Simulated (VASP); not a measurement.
Here is a VASP 6.6.1 calculation.

The input INCAR:

```
PREC = Accurate ; ENCUT = 600
EDIFF = 1E-7 ; ISMEAR = 0
SIGMA = 0.1 ; LREAL = F
LASPH = T ; NELM = 100
ALGO = Normal ; ISIF = 3
LWAVE = F ; LCHARG = F
GGA = PS ; IBRION = 2
NSW = 90 ; EDIFFG = -0.04
```

The input KPOINTS:

```
regular mesh
0
Gamma
  6 6 4
```

Contents of POSCAR:

```
Os
1.0
    2.5527705329     -1.6871860380      0.0000000000
    2.5527705329      1.6871860380      0.0000000000
    0.0000000000      0.0000000000      6.8824523259
Os
4
Direct
    0.8500000000      0.1500000000      0.1170000000
    0.6500000000      0.3500000000      0.6170000000
    0.1500000000      0.8500000000      0.8830000000
    0.3500000000      0.6500000000      0.3830000000
```

Potentials or basis: VASP PAW PBE potentials, release 64 (Os).

Run with:

```bash
$ cat potpaw_PBE.64/Os/POTCAR > POTCAR
$ mpirun -np 1 vasp_std > vasp.out
```

Estimate the relaxed volume.

13.97 Å³/atom.

Estimate the relaxed cell.

a = 2.714 Å, b = 2.714 Å, c = 7.590 Å, α = 90.00°, β = 90.00°, γ = 89.98°.

Estimate the space group after relaxing (to 0.05 Å).

I4/mmm (No. 139).

Final structure:
```xyz
4
Lattice="1.9191 -1.9184 0.0000 1.9191 1.9184 0.0000 0.0000 0.0000 7.5898" Properties=species:S:1:pos:R:3 pbc="T T T"
Os    1.9191   -0.9588    0.9485
Os    1.9191   -0.9596    4.7434
Os    1.9191    0.9588    6.6413
Os    1.9191    0.9596    2.8464
```

Caveat: the k mesh is coarse (spacing up to 0.37 Å⁻¹), so the values aren't converged; the bands computed are all filled at some k points, so no gap is given; the PAW data sets were made with another functional, which shifts forces and pressure a little. Spin-orbit coupling is left out, which matters for the levels of Os.

The PBEsol cell relaxation behind this (4 atoms in its input) took 16 min of wall time on one MPI rank of Intel Xeon Platinum 8488C (Sapphire Rapids). The host was shared with other jobs, which can slow a run.

A closer look at the VASP input:

There is a warning in the output of the VASP run above:

```
Your highest band is occupied at some k-points! Unless you are
performing a calculation for an insulator or semiconductor, without
unoccupied bands, you have included TOO FEW BANDS!! Please increase
the parameter NBANDS in file INCAR to ensure that the highest band
is unoccupied at all k-points. It is always recommended to include
a few unoccupied bands to accelerate the convergence of
molecular-dynamics runs (even for insulators or semiconductors),
since the presence of unoccupied bands improves wavefunction
prediction and helps to suppress 'band-crossings'.
```

With 20 bands the highest one wasn't always empty. A run without an empty band can't tell whether further states should be occupied, and if they should, its results are off.

The run was repeated with this line in the INCAR, and nothing else changed:

```
NBANDS = 28
```

The warning no longer appears.

|  | first run | second run |
| --- | --- | --- |
| relaxed volume per atom (Å³) | 13.97 | 13.96 |
| relaxed length of the first cell vector (Å) | 2.714 | 2.713 |
| relaxed length of the third cell vector (Å) | 7.590 | 7.589 |

Here the values hardly move, which could only be known by checking.

Both runs used VASP 6.6.1, the later one in a build with local bug fixes. The second took 15 min on one core of an Intel Xeon 6975P-C, on a shared host.
